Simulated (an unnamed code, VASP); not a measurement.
**CdF2: VASP beside the unnamed code**

Wanted: the spread between two codes on one cell, functional and k mesh. The cell is taken from a series of runs on this material, whose earlier steps may have relaxed, scaled, displaced or heated it; both programs get it as it stands.

Calculated with the unnamed code; plane waves, with VASP 6.6.1 beside it; PBE.

### Step 1. Starting point

The cell holds 3 atoms: 1 Cd and 2 F. Cell: a = 3.660 Å, b = 3.581 Å, c = 27.600 Å, α = 90.0°, β = 90.0°, γ = 120.7°. Vacuum lies along c.

### Step 2. VASP: zone-centre phonons, PBE

Second derivatives magnify differences that forces hide, and they need a tight electronic threshold.

Lines of VASP's logs that name or quote its potential files are left out.

Input file INCAR:

```
SYSTEM = CdF2
PREC = Accurate
ENCUT = 600
EDIFF = 1E-08
NELM = 120
ISMEAR = 0
SIGMA = 0.01
LREAL = .FALSE.
ALGO = Normal
GGA = PE
NBANDS = 19
LORBIT = 11
LWAVE = .FALSE.
LCHARG = .FALSE.
ISIF = 2
LDIPOL = .TRUE.
IDIPOL = 3
DIPOL = 0.5 0.5 0.362
LVHAR = .TRUE.
IBRION = 8
LASPH = .TRUE.
GGA_COMPAT = .FALSE.
EFERMI = MIDGAP
NELMDL = -8
KPAR = 2
```

Input file POSCAR:

```
CdF2
1.0
    3.6603448172      0.0000000000      0.0000000000
   -1.8301724086      3.0776229111      0.0000000000
    0.0000000000      0.0000000000     27.6000000000
Cd F
1 2
Direct
    0.0000000000      0.0000000000      0.3623188406
    0.3337825053      0.6675650106      0.3971461296
    0.6662174947      0.3324349894      0.3274915516
```

Input file KPOINTS:

```
Automatic mesh
0
Gamma
9 9 1
0 0 0
```

PAW data sets: Cd and F (PBE family, release 64).

Started as:

```console
> mpirun -np 2 vasp_std
```

Numbers of over 12 decimals in the logs are rounded to 6 here.

The program printed:

```text
[banner, memory and clock lines left out]
running    2 mpi-ranks, on    1 nodes
 distrk:  each k-point on    1 cores,    2 groups
 distr:  one band on    1 cores,    1 groups

 POSCAR found type information on POSCAR CdF
 POSCAR found :  2 types and       3 ions
 LDA part: xc-table for (Slater+PW92), standard interpolation
 POSCAR, INCAR and KPOINTS ok, starting setup
 FFT: planning ... GRIDC
 FFT: planning ... GRID_SOFT
 FFT: planning ... GRID
 WAVECAR not read
 entering main loop
       N       E                     dE             d eps       ncg     rms          rms(c)
DAV:   1     0.270838638783E+03    0.27084E+03   -0.10326E+04   974   0.112E+03
DAV:   2     0.230270094544E+02   -0.24781E+03   -0.23810E+03  1380   0.268E+02
DAV:   3    -0.120599400169E+02   -0.35087E+02   -0.34988E+02  1071   0.119E+02
DAV:   4    -0.126262995248E+02   -0.56636E+00   -0.56590E+00  1112   0.176E+01
DAV:   5    -0.126304367400E+02   -0.41372E-02   -0.41369E-02  1114   0.137E+00
DAV:   6    -0.126304910342E+02   -0.54294E-04   -0.54294E-04  1155   0.155E-01
DAV:   7    -0.126304919221E+02   -0.88788E-06   -0.88792E-06  1152   0.164E-02
DAV:   8    -0.126304919386E+02   -0.16489E-07   -0.16467E-07  1159   0.209E-03    0.101E+01
DAV:   9    -0.106771675040E+02    0.19533E+01   -0.76141E+00  1351   0.438E+01    0.722E+00
DAV:  10    -0.107084735089E+02   -0.31306E-01   -0.91704E-01  1010   0.910E+00    0.462E+00
DAV:  11    -0.106883881091E+02    0.20085E-01   -0.29711E-01  1139   0.457E+00    0.110E+00
DAV:  12    -0.106703658228E+02    0.18022E-01   -0.81644E-02  1077   0.280E+00    0.163E-01
DAV:  13    -0.106712334928E+02   -0.86767E-03   -0.57213E-03  1018   0.846E-01    0.170E-01
DAV:  14    -0.106714059032E+02   -0.17241E-03   -0.50843E-04  1138   0.232E-01    0.670E-02
[...]
DAV:  23    -0.106718451680E+02   -0.37511E-06   -0.46391E-08   928   0.911E-04    0.163E-04
DAV:  24    -0.106718454077E+02   -0.23966E-06   -0.12215E-08   947   0.746E-04    0.220E-04
DAV:  25    -0.106718457267E+02   -0.31897E-06   -0.92687E-09   847   0.652E-04    0.740E-05
DAV:  26    -0.106718457918E+02   -0.65121E-07   -0.46093E-10   930   0.187E-04    0.828E-05
DAV:  27    -0.106718458600E+02   -0.68247E-07   -0.60564E-10   881   0.231E-04    0.178E-05
DAV:  28    -0.106718458721E+02   -0.12084E-07    0.11463E-10   953   0.594E-05    0.111E-05
DAV:  29    -0.106718458889E+02   -0.16739E-07    0.10714E-10   813   0.442E-05    0.369E-06
DAV:  30    -0.106718458910E+02   -0.21637E-08    0.14629E-10   924   0.132E-05
   1 F= -.10671846E+02 E0= -.10671846E+02  d E =0.000000E+00
 Linear response reoptimize wavefunctions to high precision
DAV:   1    -0.106718458916E+02   -0.52341E-09    0.14819E-10   791   0.121E-05
DAV:   2    -0.106718458916E+02   -0.18190E-11    0.14361E-10   961   0.243E-06
 Linear response DOF=           6
 Linear response progress:
  Degree of freedom:   1/  6
       N       E                     dE             d eps       ncg     rms          rms(c)
RMM:   1    -0.436255899232E+00   -0.43626E+00   -0.23423E-01  1672   0.317E+00
RMM:   2    -0.433787765767E+00    0.24681E-02   -0.72205E-03  1499   0.542E-01    0.134E-01
RMM:   3    -0.432858196367E+00    0.92957E-03   -0.35873E-04  1481   0.117E-01    0.654E-02
RMM:   4    -0.432138617785E+00    0.71958E-03   -0.12688E-04  1602   0.769E-02    0.175E-02
RMM:   5    -0.431927771925E+00    0.21085E-03   -0.77351E-06  1622   0.225E-02    0.486E-03
RMM:   6    -0.431930432822E+00   -0.26609E-05   -0.71368E-07  1687   0.580E-03    0.844E-04
RMM:   7    -0.431931759767E+00   -0.13269E-05   -0.39469E-08  1700   0.140E-03    0.305E-04
RMM:   8    -0.431930392881E+00    0.13669E-05   -0.30903E-09  1736   0.344E-04    0.504E-05
RMM:   9    -0.431929671894E+00    0.72099E-06   -0.72041E-10  1635   0.150E-04    0.147E-05
RMM:  10    -0.431929717620E+00   -0.45726E-07   -0.23417E-10  1684   0.335E-05    0.340E-06
RMM:  11    -0.431929724586E+00   -0.69657E-08   -0.49154E-10  1712   0.197E-05    0.144E-06
 first order change of Fermi-energy  -0.80494E-04
 force on displaced ion       1 direction 1 :  -6.257   0.000   0.000
 Linear response progress:
  Degree of freedom:   2/  6
       N       E                     dE             d eps       ncg     rms          rms(c)
RMM:   1    -0.435948801470E+00   -0.43595E+00   -0.23356E-01  1701   0.318E+00
RMM:   2    -0.433252527073E+00    0.26963E-02   -0.74505E-03  1504   0.544E-01    0.137E-01
RMM:   3    -0.432335473524E+00    0.91705E-03   -0.37336E-04  1503   0.119E-01    0.667E-02
RMM:   4    -0.431636065481E+00    0.69941E-03   -0.13274E-04  1619   0.782E-02    0.176E-02
RMM:   5    -0.431435419520E+00    0.20065E-03   -0.75521E-06  1666   0.221E-02    0.501E-03
RMM:   6    -0.431434457536E+00    0.96198E-06   -0.50223E-07  1693   0.503E-03    0.107E-03
RMM:   7    -0.431436471150E+00   -0.20136E-05   -0.61245E-08  1697   0.176E-03    0.651E-04
RMM:   8    -0.431435561963E+00    0.90919E-06   -0.16610E-08  1758   0.850E-04    0.746E-05
RMM:   9    -0.431434774309E+00    0.78765E-06   -0.90949E-10  1684   0.148E-04    0.230E-05
RMM:  10    -0.431434519860E+00    0.25445E-06   -0.17685E-10  1767   0.641E-05    0.883E-06
RMM:  11    -0.431434598837E+00   -0.78978E-07   -0.38717E-10  1794   0.560E-05    0.522E-06
RMM:  12    -0.431434580935E+00    0.17902E-07   -0.17162E-10  1797   0.351E-05    0.534E-06
[...]
RMM:   5    -0.446916651755E+00    0.14664E-02   -0.16419E-03  1758   0.215E-01    0.275E-02
RMM:   6    -0.447145420376E+00   -0.22877E-03   -0.27514E-04  1784   0.748E-02    0.109E-02
RMM:   7    -0.447361374164E+00   -0.21595E-03   -0.46715E-05  1795   0.323E-02    0.533E-03
RMM:   8    -0.447546507957E+00   -0.18513E-03   -0.51005E-05  1829   0.283E-02    0.262E-03
RMM:   9    -0.447569429898E+00   -0.22922E-04   -0.39968E-06  1743   0.705E-03    0.146E-03
RMM:  10    -0.447588915000E+00   -0.19485E-04   -0.47326E-06  1841   0.740E-03    0.936E-04
RMM:  11    -0.447585493378E+00    0.34216E-05   -0.70120E-07  1802   0.270E-03    0.457E-04
RMM:  12    -0.447583824819E+00    0.16686E-05   -0.29793E-07  1844   0.189E-03    0.302E-04
RMM:  13    -0.447574291349E+00    0.95335E-05   -0.21517E-07  1863   0.127E-03    0.119E-04
RMM:  14    -0.447572108725E+00    0.21826E-05   -0.12982E-07  1824   0.402E-04    0.651E-05
RMM:  15    -0.447567725753E+00    0.43830E-05   -0.53028E-08  1844   0.413E-04    0.219E-05
RMM:  16    -0.447566975768E+00    0.74999E-06   -0.78133E-08  1833   0.174E-04    0.100E-05
RMM:  17    -0.447566452901E+00    0.52287E-06   -0.17975E-08  1839   0.132E-04    0.661E-06
RMM:  18    -0.447566370336E+00    0.82565E-07   -0.36198E-08  1815   0.633E-05    0.235E-06
RMM:  19    -0.447566391479E+00   -0.21144E-07   -0.12204E-08  1753   0.378E-05    0.131E-06
RMM:  20    -0.447566411760E+00   -0.20280E-07   -0.18529E-08  1726   0.349E-05    0.983E-07
RMM:  21    -0.447566429178E+00   -0.17418E-07   -0.15236E-08  1627   0.266E-05    0.551E-07
RMM:  22    -0.447566475000E+00   -0.45822E-07    0.16147E-08  1635   0.278E-05    0.226E-07
RMM:  23    -0.447566495751E+00   -0.20751E-07    0.94493E-09  1614   0.262E-05    0.196E-07
RMM:  24    -0.447566502471E+00   -0.67195E-08    0.16067E-09  1483   0.256E-05    0.150E-07
 first order change of Fermi-energy   0.11684E+00
 force on displaced ion       1 direction 3 :  -0.000  -0.618  -2.080
 Linear response progress:
  Degree of freedom:   4/  6
       N       E                     dE             d eps       ncg     rms          rms(c)
RMM:   1    -0.530974896784E+00   -0.53097E+00    0.70762E-01  3203   0.474E+00
RMM:   2    -0.528797266246E+00    0.21776E-02   -0.75817E-03  2416   0.666E-01    0.140E-01
RMM:   3    -0.529952371837E+00   -0.11551E-02   -0.41387E-04  2205   0.142E-01    0.804E-02
RMM:   4    -0.531368740055E+00   -0.14164E-02   -0.21241E-04  2358   0.994E-02    0.119E-02
RMM:   5    -0.531358321194E+00    0.10419E-04   -0.99571E-06  2617   0.170E-02    0.410E-03
RMM:   6    -0.531301803009E+00    0.56518E-04   -0.67998E-07  2577   0.573E-03    0.674E-04
RMM:   7    -0.531314107858E+00   -0.12305E-04   -0.58578E-08  2743   0.146E-03    0.342E-04
RMM:   8    -0.531316472486E+00   -0.23646E-05   -0.12064E-08  2736   0.723E-04    0.544E-05
RMM:   9    -0.531316436410E+00    0.36076E-07   -0.11583E-09  2831   0.981E-05    0.246E-05
RMM:  10    -0.531316504609E+00   -0.68198E-07   -0.79227E-10  2754   0.627E-05    0.305E-06
RMM:  11    -0.531316488595E+00    0.16014E-07   -0.29215E-10  2750   0.299E-05    0.186E-06
RMM:  12    -0.531316486690E+00    0.19046E-08    0.11441E-09  2640   0.283E-05    0.388E-07
 first order change of Fermi-energy   0.14749E-03
 force on displaced ion       2 direction 1 :  -3.338  -0.001   0.000
 Linear response progress:
  Degree of freedom:   5/  6
       N       E                     dE             d eps       ncg     rms          rms(c)
RMM:   1    -0.530753384972E+00   -0.53075E+00    0.70737E-01  1971   0.474E+00
RMM:   2    -0.528289137736E+00    0.24642E-02   -0.79177E-03  1465   0.678E-01    0.147E-01
RMM:   3    -0.529450907189E+00   -0.11618E-02   -0.42006E-04  1340   0.143E-01    0.841E-02
RMM:   4    -0.530867308461E+00   -0.14164E-02   -0.20662E-04  1461   0.980E-02    0.119E-02
RMM:   5    -0.530865745363E+00    0.15631E-05   -0.93036E-06  1638   0.166E-02    0.481E-03
RMM:   6    -0.530810307067E+00    0.55438E-04   -0.83627E-07  1620   0.632E-03    0.752E-04
RMM:   7    -0.530815751372E+00   -0.54443E-05   -0.32620E-08  1725   0.129E-03    0.383E-04
RMM:   8    -0.530820678992E+00   -0.49276E-05   -0.66095E-09  1592   0.707E-04    0.106E-04
RMM:   9    -0.530821014022E+00   -0.33503E-06   -0.20000E-09  1711   0.242E-04    0.279E-05
RMM:  10    -0.530821054993E+00   -0.40971E-07   -0.75583E-10  1777   0.692E-05    0.130E-05
RMM:  11    -0.530821061402E+00   -0.64088E-08   -0.89686E-10  1776   0.555E-05    0.641E-06
 first order change of Fermi-energy  -0.27266E+00
 force on displaced ion       2 direction 2 :   0.000  -3.863  -0.284
 Linear response progress:
  Degree of freedom:   6/  6
       N       E                     dE             d eps       ncg     rms          rms(c)
RMM:   1    -0.569382260389E+00   -0.56938E+00    0.49529E-01  2079   0.464E+00
RMM:   2    -0.549949079194E+00    0.19433E-01   -0.10153E-02  1717   0.737E-01    0.172E-01
RMM:   3    -0.550649979784E+00   -0.70090E-03   -0.11323E-03  1657   0.194E-01    0.901E-02
RMM:   4    -0.551120971484E+00   -0.47099E-03   -0.16347E-04  1709   0.830E-02    0.401E-02
RMM:   5    -0.551556999510E+00   -0.43603E-03   -0.54900E-05  1696   0.432E-02    0.907E-03
RMM:   6    -0.551600071134E+00   -0.43072E-04   -0.48540E-06  1681   0.127E-02    0.377E-03
RMM:   7    -0.551602386720E+00   -0.23156E-05   -0.47890E-07  1726   0.478E-03    0.168E-03
RMM:   8    -0.551593588846E+00    0.87979E-05   -0.48940E-07  1785   0.343E-03    0.910E-04
RMM:   9    -0.551613258206E+00   -0.19669E-04   -0.18239E-06  1821   0.509E-03    0.612E-04
RMM:  10    -0.551612849510E+00    0.40870E-06   -0.36593E-08  1814   0.148E-03    0.291E-04
RMM:  11    -0.551611674858E+00    0.11747E-05   -0.30288E-07  1869   0.164E-03    0.147E-04
RMM:  12    -0.551609630697E+00    0.20442E-05   -0.13044E-08  1842   0.531E-04    0.123E-04
RMM:  13    -0.551606185790E+00    0.34449E-05   -0.50265E-08  1871   0.604E-04    0.467E-05
RMM:  14    -0.551604762219E+00    0.14236E-05    0.23918E-08  1849   0.182E-04    0.307E-05
RMM:  15    -0.551603000898E+00    0.17613E-05    0.71199E-08  1872   0.251E-04    0.153E-05
RMM:  16    -0.551602525449E+00    0.47545E-06    0.94938E-08  1847   0.113E-04    0.925E-06
RMM:  17    -0.551601993996E+00    0.53145E-06    0.32289E-08  1872   0.132E-04    0.495E-06
RMM:  18    -0.551601984572E+00    0.94235E-08    0.42182E-08  1861   0.705E-05    0.308E-06
 first order change of Fermi-energy  -0.19740E+01
 force on displaced ion       2 direction 3 :   0.000  -0.341  -7.094
 Linear response finished
```

OUTCAR, selected parts (step 2):

```text
ion  position               nearest neighbor table
   1  0.000  0.000  0.362-   3 2.27   2 2.27   3 2.31   3 2.31   2 2.31   2 2.31
   2  0.334  0.668  0.397-   1 2.27   1 2.31   1 2.31
   3  0.666  0.332  0.327-   1 2.27   1 2.31   1 2.31

  LATTYP: Found a base centered orthorhombic cell.
 ALAT       =     3.6603448172
 B/A-ratio  =     1.6816027259
 C/A-ratio  =     7.5402732197

 Subroutine GETGRP returns: Found  4 space group operations
 (whereof  2 operations were pure point group operations)

The static configuration has the point symmetry C_1h.
 The point group associated with its full space group is C_2h.

 Found     25 irreducible k-points:

   k-points           NKPTS =     25   k-points in BZ     NKDIM =     25   number of bands    NBANDS=     19

   dimension x,y,z NGX =    30 NGY =   30 NGZ =  224
   dimension x,y,z NGXF=    60 NGYF=   60 NGZF=  448

   ENCUT  =  600.0 eV  44.10 Ry    6.64 a.u.   7.31  7.15 55.12*2*pi/ulx,y,z

   NELECT =      26.0000    total number of electrons

 k-points in reciprocal lattice and weights: Automatic mesh
   0.00000000  0.00000000  0.00000000       0.012
   0.11111111 -0.00000000  0.00000000       0.049
   0.22222222  0.00000000  0.00000000       0.049
   0.33333333  0.00000000  0.00000000       0.049
   0.44444444  0.00000000  0.00000000       0.049
   0.00000000  0.11111111  0.00000000       0.025
   0.11111111  0.11111111  0.00000000       0.049
   0.22222222  0.11111111  0.00000000       0.049
   0.33333333  0.11111111  0.00000000       0.049
[...]
0.00000000  0.44444444  0.00000000       0.025
   0.11111111  0.44444444  0.00000000       0.025

 dipolmoment           0.000000      0.000000     -0.000000 electrons x Angstroem

 average (electrostatic) potential at core
       1 -45.6299       2 -84.0711       3 -84.0711

  Total       -0.6914176     -0.1257492     -0.0092435      0.0000000      0.0209192      0.0000000
  in kB       -3.5629073     -0.6479914     -0.0476323      0.0000000      0.1077976      0.0000000
  external PRESSURE =      -1.4195103 kB  Pullay stress =       0.0000000 kB

  energy-cutoff  :      600.00
  volume of cell :      310.92
      direct lattice vectors                 reciprocal lattice vectors
     3.660344817  0.000000000  0.000000000     0.273198305  0.162463048  0.000000000
    -1.830172409  3.077622911  0.000000000     0.000000000  0.324926097  0.000000000
     0.000000000  0.000000000 27.600000000     0.000000000  0.000000000  0.036231884

 POSITION                                       TOTAL-FORCE (eV/Angst)
 -----------------------------------------------------------------------------------
      0.00000      0.00000     10.00000         0.000000      0.000000     -0.000000
      0.00000      2.05451     10.96123         0.000000      0.011212      0.057383
      1.83017      1.02311      9.03877         0.000000     -0.011212     -0.057383
 -----------------------------------------------------------------------------------
    total drift:                                0.000000      0.000005      0.000030

 Eigenvectors and eigenvalues of the dynamical matrix
 ----------------------------------------------------

   1 f  =   11.128716 THz    69.923782 2PiTHz  371.213996 cm-1    46.024649 meV
             X         Y         Z           dx          dy          dz
      0.000000  0.000000 10.000000     0.000000   -0.057276   -0.292553
      0.000000  2.054513 10.961233     0.000000    0.069522    0.671366
      1.830172  1.023110  9.038767    -0.000000    0.069522    0.671366

   2 f  =    8.426029 THz    52.942301 2PiTHz  281.062072 cm-1    34.847240 meV
             X         Y         Z           dx          dy          dz
      0.000000  0.000000 10.000000     0.000000   -0.000000   -0.000000
      0.000000  2.054513 10.961233    -0.000000   -0.094953   -0.700702
      1.830172  1.023110  9.038767    -0.000000    0.094953    0.700702

   3 f  =    7.910363 THz    49.702277 2PiTHz  263.861311 cm-1    32.714618 meV
             X         Y         Z           dx          dy          dz
      0.000000  0.000000 10.000000     0.000000   -0.499251    0.019831
      0.000000  2.054513 10.961233    -0.000000    0.607289   -0.079862
      1.830172  1.023110  9.038767    -0.000000    0.607289   -0.079862

   4 f  =    7.301280 THz    45.875292 2PiTHz  243.544470 cm-1    30.195652 meV
             X         Y         Z           dx          dy          dz
      0.000000  0.000000 10.000000     0.505177    0.000000   -0.000000
      0.000000  2.054513 10.961233    -0.610244   -0.000000    0.000000
      1.830172  1.023110  9.038767    -0.610244    0.000000   -0.000000

   5 f  =    7.188920 THz    45.169316 2PiTHz  239.796556 cm-1    29.730970 meV
             X         Y         Z           dx          dy          dz
      0.000000  0.000000 10.000000    -0.000000    0.000000    0.000000
      0.000000  2.054513 10.961233     0.000000   -0.700702    0.094953
      1.830172  1.023110  9.038767     0.000000    0.700702   -0.094953

   6 f  =    6.795095 THz    42.694841 2PiTHz  226.659973 cm-1    28.102242 meV
             X         Y         Z           dx          dy          dz
      0.000000  0.000000 10.000000    -0.000000   -0.000000    0.000000
      0.000000  2.054513 10.961233    -0.707107   -0.000000    0.000000
      1.830172  1.023110  9.038767     0.707107    0.000000   -0.000000

   7 f/i=    0.000294 THz     0.001849 2PiTHz    0.009814 cm-1     0.001217 meV
             X         Y         Z           dx          dy          dz
      0.000000  0.000000 10.000000    -0.000000    0.864529    0.000395
      0.000000  2.054513 10.961233    -0.000000    0.355379    0.000163
      1.830172  1.023110  9.038767    -0.000000    0.355379    0.000163

   8 f/i=    0.021664 THz     0.136119 2PiTHz    0.722635 cm-1     0.089595 meV
             X         Y         Z           dx          dy          dz
      0.000000  0.000000 10.000000     0.863016    0.000000    0.000000
      0.000000  2.054513 10.961233     0.357214    0.000000    0.000000
      1.830172  1.023110  9.038767     0.357214    0.000000    0.000000

   9 f/i=    2.583617 THz    16.233344 2PiTHz   86.180185 cm-1    10.684976 meV
             X         Y         Z           dx          dy          dz
      0.000000  0.000000 10.000000    -0.000000    0.007528   -0.956043
      0.000000  2.054513 10.961233    -0.000000   -0.008530   -0.207098
      1.830172  1.023110  9.038767    -0.000000   -0.008530   -0.207098

 ELASTIC MODULI CONTR FROM IONIC RELAXATION (kBar)
 Direction    XX          YY          ZZ          XY          YZ          ZX
 --------------------------------------------------------------------------------
 XX         -97.5726   -101.5098    -83.3886     -0.0000      1.4325      0.0000
 YY        -101.5098   -112.5747    -87.7467     -0.0000    -16.0779      0.0000
 ZZ         -83.3886    -87.7467    -71.4080     -0.0000     -1.2798      0.0000
 XY          -0.0000     -0.0000     -0.0000     -1.2093      0.0000      6.2829
 YZ           1.4325    -16.0779     -1.2798      0.0000    -44.3101     -0.0000
 ZX           0.0000      0.0000      0.0000      6.2829     -0.0000    -32.6444
 --------------------------------------------------------------------------------

 vacuum level on the upper side and lower side of the slab         0.919         0.919
```

The gap is read on the k-mesh alone, so it is an upper bound where the band edges lie off the mesh. Energies printed during the response cycles are not total energies of the cell.

### A fault in the set-up: the dipole correction in a response run

The input of VASP's phonon run in step 2 combines linear response (IBRION = 8) with the dipole correction (LDIPOL). VASP doesn't warn of that, but in this version the combination can spoil the modes that move atoms along the normal. The modes show it: a free slab can be moved in any direction at no cost, so three of them must be zero, yet only two lie within 10 cm⁻¹ of zero.

The rerun leaves the dipole correction out. Changes to INCAR:

```diff
-LDIPOL = .TRUE.
-IDIPOL = 3
-DIPOL = 0.5 0.5 0.362
-LVHAR = .TRUE.
-KPAR = 2
+KPAR = 4
```

KPAR shares the k points among the ranks. The runs side by side:

| run | LDIPOL |
| --- | --- |
| first run | on |
| rerun | off |
| finite displacements | on |

The modes in cm⁻¹, with imaginary ones negative and each column sorted, so that a row need not be the same vibration throughout:

| no. | first run | rerun | finite displacements |
| --- | --- | --- | --- |
| 1 | -86.2 | -0.7 | -0.5 |
| 2 | -0.7 | -0.2 | -0.1 |
| 3 | 0.0 | 0.0 | -0.1 |
| 4 | 226.7 | 226.7 | 227.9 |
| 5 | 239.8 | 239.8 | 240.3 |
| 6 | 243.5 | 243.5 | 243.9 |
| 7 | 263.9 | 259.5 | 260.5 |
| 8 | 281.1 | 280.2 | 280.3 |
| 9 | 371.2 | 295.4 | 300.1 |

Finite displacements (IBRION = 6) are an independent check, and do work with the dipole correction. Row by row, the rerun and that check differ by at most 4.8 cm⁻¹. Differences are taken before rounding. The first run was on 2 MPI ranks of Intel Xeon 6975P-C (Granite Rapids), shared host. The new runs used another build of VASP 6.6.1, on 4 MPI ranks of AMD EPYC (Zen 3) in a virtual machine, shared host.

Row by row, the first run and the rerun differ most at no. 1 (-86.2 against -0.7 cm⁻¹) and no. 9 (371.2 against 295.4 cm⁻¹). The new values replace the first ones. The other numbers above are still those of the first settings.

[end of part 1 of 2]

[Lines on the potential files, build, host, timing and source positions are cut from VASP's logs without a mark.]

[Logs are printed without paths, hosts, clocks, repeated set-up lines and the standing remarks that a program may print on its own settings, such as how far it seeks lower states.]

[Hosts, paths, dates, database ids (printed as entryN), source tags and the programs' standing remarks are cut or masked in the printed files.]

[VASP runs that did not converge can be left out without a line of their own.]
